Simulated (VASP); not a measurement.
# PbS (Fm-3m) in VASP: notebook, part 2 of 2

VASP 6.6.1. The steps go on from the part before.

## (3) Dielectric tensor, r2SCAN

INCAR reads:

```
  PREC = Accurate
  ENCUT = 520
  EDIFF = 1E-8
  ISMEAR = 0
  SIGMA = 0.01
  LREAL = False
  LASPH = True
  NELM = 100
  ALGO = Normal
  ISIF = 2
  LWAVE = False
  LCHARG = False
  METAGGA = R2SCAN
  LMIXTAU = True
  LCALCEPS = True
```

KPOINTS reads:

```
regular mesh
0
Gamma
  6 6 6
```

POSCAR reads:

```
PbS
1.0
    0.0000000000      2.9705684010      2.9705684010
    2.9705684010      0.0000000000      2.9705684010
    2.9705684010      2.9705684010      0.0000000000
Pb S
1 1
Direct
    0.0000000000      0.0000000000      0.0000000000
    0.5000000000      0.5000000000      0.5000000000
```

Potentials or basis: VASP PAW PBE potentials, release 64 (Pb_d, S).

Run with:

```sh
$ cat potpaw_PBE.64/Pb_d/POTCAR potpaw_PBE.64/S/POTCAR > POTCAR
$ mpirun -np 1 vasp_std > vasp.out
```

OUTCAR:

```text
PREC = Accurate
   ENCUT = 520
   EDIFF = 1E-8
   ISMEAR = 0
   LREAL = False
   LASPH = True
   NELM = 100
   ISIF = 2
   METAGGA = R2SCAN

 ion  position               nearest neighbor table
   1  0.000  0.000  0.000-   2 2.97   2 2.97   2 2.97   2 2.97   2 2.97   2 2.97
   2  0.500  0.500  0.500-   1 2.97   1 2.97   1 2.97   1 2.97   1 2.97   1 2.97

  LATTYP: Found a face centered cubic cell.
 ALAT       =     5.9411368020

  Lattice vectors:

 A1 = (   0.0000000000,   2.9705684010,   2.9705684010)
 A2 = (   2.9705684010,   0.0000000000,   2.9705684010)
 A3 = (   2.9705684010,   2.9705684010,   0.0000000000)

Analysis of symmetry for initial positions (statically):
=====================================================================
 Subroutine PRICEL returns:
 Original cell was already a primitive cell.

 Routine SETGRP: Setting up the symmetry group for a
 face centered cubic supercell.

 Subroutine GETGRP returns: Found 48 space group operations
 (whereof 48 operations were pure point group operations)
 out of a pool of 48 trial point group operations.

The static configuration has the point symmetry O_h .

Analysis of symmetry for dynamics (positions and initial velocities):
=====================================================================
 Subroutine PRICEL returns:
 Original cell was already a primitive cell.

 Routine SETGRP: Setting up the symmetry group for a
 face centered cubic supercell.

 Subroutine GETGRP returns: Found 48 space group operations
 (whereof 48 operations were pure point group operations)
 out of a pool of 48 trial point group operations.

The dynamic configuration has the point symmetry O_h .

 Subroutine INISYM returns: Found 48 space group operations
 (whereof 48 operations are pure point group operations),
 and found     1 'primitive' translations

----------------------------------------------------------------------------------------

                                     Primitive cell

  volume of cell :      52.4262

  direct lattice vectors                    reciprocal lattice vectors
     0.000000000  2.970568401  2.970568401    -0.168317956  0.168317956  0.168317956
     2.970568401  0.000000000  2.970568401     0.168317956 -0.168317956  0.168317956
     2.970568401  2.970568401  0.000000000     0.168317956  0.168317956 -0.168317956

  length of vectors
     4.201018121  4.201018121  4.201018121     0.291535251  0.291535251  0.291535251

  position of ions in fractional coordinates (direct lattice)
     0.000000000  0.000000000  0.000000000
     0.500000000  0.500000000  0.500000000

  ion indices of the primitive-cell ions
   primitive index   ion index
                 1           1
                 2           2

----------------------------------------------------------------------------------------

 KPOINTS: regular mesh

Automatic generation of k-mesh.
 Grid dimensions read from file:
 generate k-points for:    6    6    6

 Generating k-lattice:

  Cartesian coordinates                     Fractional coordinates (reciprocal lattice)
[... 76 lines left out ...]
   METAGGA = R2SCAN    functional components
   LHFCALC =     F    Hartree Fock is set to
   AEXX    =    0.0000 exact exchange contribution
   IVDW    =     0    specifies the selected vdW correction
   LEPSILON=     F    determine dielectric tensor
   LRPA    =     F    only Hartree local field effects (RPA)
   LRPA       =     F
 non-spin polarized calculation
 Gauss-broadening in eV      SIGMA  =   0.01
  energy-cutoff  :      520.00
  volume of cell :       52.43
 maximum number of plane-waves:      1428
   NGX = 15   NGY = 15   NGZ = 15

 Total electronic dipole moment: p[elc]=(    -0.00000    -0.00000    -0.00000 ) |e| Angst

 Total electronic dipole moment: p[elc]=(     0.00001    -0.00000     0.00001 ) |e| Angst

 number of electron      19.9999999 magnetization

 Free energy of the ion-electron system (eV)
  ---------------------------------------------------
  ext. energy  EPLUGINS =         0.00000000
  ---------------------------------------------------
  free energy    TOTEN  =       -65.61044671 eV

  energy without entropy =      -65.61044671  energy(sigma->0) =      -65.61044671

 E-fermi :   5.6947     XC(G=0): -10.2311

 val. band max:        5.6375415111   @ k =   0.5000   0.0000   0.0000
 cond. band min:   10000.0000000000   @ k =   0.0000   0.0000   0.0000
 fundamental gap:   9994.3624584889
 Fermi energy:         5.6947311868

 k-point     1 :       0.0000    0.0000    0.0000
  band No.  band energies     occupation
      1     -11.8059      2.00000
      2     -11.8059      2.00000
      3     -11.8059      2.00000
      4     -11.7900      2.00000
      5     -11.7899      2.00000
      6      -8.5343      2.00000
      7      -0.4759      2.00000
      8       3.3281      2.00000
      9       3.3281      2.00000
     10       3.3281      2.00000
     11   10000.0000      0.00000
     12   10000.0000      0.00000
     13   10000.0000      0.00000
     14   10000.0000      0.00000
[... 377 lines left out ...]
      1     -11.8441      2.00000
      2     -11.8104      2.00000
      3     -11.7962      2.00000
      4     -11.7786      2.00000
      5     -11.7654      2.00000
      6      -7.7187      2.00000
      7      -2.2157      2.00000
      8       2.8760      2.00000
      9       2.9365      2.00000
     10       4.1690      2.00000
     11   10000.0000      0.00000
     12   10000.0000      0.00000
     13   10000.0000      0.00000
     14   10000.0000      0.00000

 [... further k-points ...]

------------------------ aborting loop because EDIFF is reached ----------------------------------------

            Ionic dipole moment: p[ion]=(   -17.82341   -17.82341   -17.82341 ) |e| Angst

 Total electronic dipole moment: p[elc]=(     0.00026     0.00026     0.03838 ) |e| Angst

 MACROSCOPIC STATIC DIELECTRIC TENSOR (including local field effects)
 ------------------------------------------------------
          14.247923     0.000000     0.000000
           0.000000    14.247923     0.000000
           0.000000     0.000000    14.247923
 ------------------------------------------------------

 PIEZOELECTRIC TENSOR (including local field effects) (e Angst)
          XX          YY          ZZ          XY          YZ          ZX
  --------------------------------------------------------------------------------
  x     0.00000     0.00000     0.00000     0.00000     0.00000     0.00000
  y     0.00000     0.00000     0.00000     0.00000     0.00000     0.00000
  z     0.00000     0.00000     0.00000     0.00000     0.00000     0.00000

 PIEZOELECTRIC TENSOR (including local field effects) (C/m^2)
          XX          YY          ZZ          XY          YZ          ZX
  --------------------------------------------------------------------------------
  x     0.00000     0.00000     0.00000     0.00000     0.00000     0.00000
  y     0.00000     0.00000     0.00000     0.00000     0.00000     0.00000
  z     0.00000     0.00000     0.00000     0.00000     0.00000     0.00000

 BORN EFFECTIVE CHARGES (including local field effects) (in |e|, cummulative output)
 ---------------------------------------------------------------------------------
 ion    1
    1     4.33012     0.00000     0.00000
    2     0.00000     4.33012     0.00000
    3    -0.00000    -0.00000     4.33012
 ion    2
    1    -4.33012    -0.00000    -0.00000
    2    -0.00000    -4.33012    -0.00000
    3     0.00000     0.00000    -4.33012

  FORCE on cell =-STRESS in cart. coord.  units (eV):
  Direction    XX          YY          ZZ          XY          YZ          ZX
  --------------------------------------------------------------------------------------
  -------------------------------------------------------------------------------------
  Total        0.3182595      0.3182595      0.3182595      0.0000000      0.0000000     -0.0000000
  in kB        9.7262036      9.7262036      9.7262036      0.0000000      0.0000000     -0.0000000
  external PRESSURE =       9.7262036 kB  Pullay stress =       0.0000000 kB

 VOLUME and BASIS-vectors are now :
 -----------------------------------------------------------------------------
  energy-cutoff  :      520.00
  volume of cell :       52.43
      direct lattice vectors                 reciprocal lattice vectors
     0.000000000  2.970568401  2.970568401    -0.168317956  0.168317956  0.168317956
     2.970568401  0.000000000  2.970568401     0.168317956 -0.168317956  0.168317956
     2.970568401  2.970568401  0.000000000     0.168317956  0.168317956 -0.168317956

 POSITION                                       TOTAL-FORCE (eV/Angst)
 -----------------------------------------------------------------------------------
      0.00000      0.00000      0.00000        -0.000000      0.000000      0.000000
      2.97057      2.97057      2.97057         0.000000     -0.000000     -0.000000
 -----------------------------------------------------------------------------------
    total drift:                                0.000000     -0.000000     -0.000000

  FREE ENERGIE OF THE ION-ELECTRON SYSTEM (eV)
  ---------------------------------------------------
  free  energy   TOTEN  =       -65.6104467086 eV

  energy  without entropy=      -65.6104467086  energy(sigma->0) =      -65.61044671
```

Run time: 36 min. Hardware: 1 thread of Intel Xeon Platinum 8559C (Emerald Rapids), shared host; peak memory 0.36 GiB.

Results:

```
Band gap on the k mesh                  : 0.64 eV
Electronic dielectric tensor (diagonal) : 14.25
Born charges (mean of the diagonal)     : Pb +4.33; S -4.33 e
```

Levels at points of the mesh, in eV from the valence-band top:
```csv
k point,band 8,band 9,band 10,band 11,band 12,band 13
"(0.00, 0.00, 0.00)",-2.31,-2.31,-2.31,5.54,5.54,5.54
"(0.50, 0.00, 0.00)",-1.91,-1.91,0.00,0.64,2.19,2.19
"(0.50, 0.50, 0.00)",-5.34,-3.58,-3.58,4.17,5.99,6.07
```

Electronic dielectric tensor:
```
14.25  0.00  0.00
 0.00 14.25  0.00
 0.00  0.00 14.25
```

Born effective charge tensors (e):
atom 1, Pb
```
4.33 0.00 0.00
0.00 4.33 0.00
0.00 0.00 4.33
```
atom 2, S
```
-4.33  0.00  0.00
 0.00 -4.33  0.00
 0.00  0.00 -4.33
```

Dipole moments of the cell (e·Å, modulo the quantum; the electronic one includes what the last applied field induces): ionic -17.823, -17.823, -17.823; electronic 0.000, 0.000, 0.038

Caveat: the gap is small at this level, so the dielectric constant is sensitive to it; the PAW data sets were made with another functional, which shifts forces and pressure a little; spin-orbit coupling is left out, which moves the levels of the heavy elements. A k mesh can miss the band edges.

Where the log of VASP gives a gap of about 10000 eV, its empty bands hold a placeholder energy. The results here don't use that gap.

Checking the settings:

The output of one of the VASP runs behind these results (PbS, r2SCAN, 6×6×6 mesh) holds a warning:

```
One or more components of EFIELD_PEAD are too large for comfort. In
all probability, you are too near to the onset of Zener tunneling.
Possible SOLUTIONS:
) Choose a smaller electric field.
) Use a less dense grid of k-points.
```

The finite field is too strong for this gap and k mesh. Near the onset of Zener tunnelling the polarised state is no longer stable, and the response needn't be linear. A weaker field also needs a tight EDIFF, as the signal shrinks with it.

So the calculation was run again with this line in the INCAR, and nothing else changed:

```
EFIELD_PEAD = 0.002 0.002 0.002
```

The warning no longer appears.

|  | first run | second run |
| --- | --- | --- |
| electronic dielectric constant, mean of the diagonal | 14.25 | 14.04 |
| largest Born charge in size, mean of the diagonal (e) | 4.33 | 4.40 |

With the change the largest Born charge rises by 0.07 e and the dielectric constant falls by 0.21 (1.5 %). The weaker field's signal is nearer the noise of the electronic convergence, so the difference is a guide to the uncertainty rather than a correction.

Both runs used VASP 6.6.1, the later one in a build with local bug fixes that don't change this comparison. The second took 22 min on one core of an Intel Xeon 6975P-C, on a shared host.
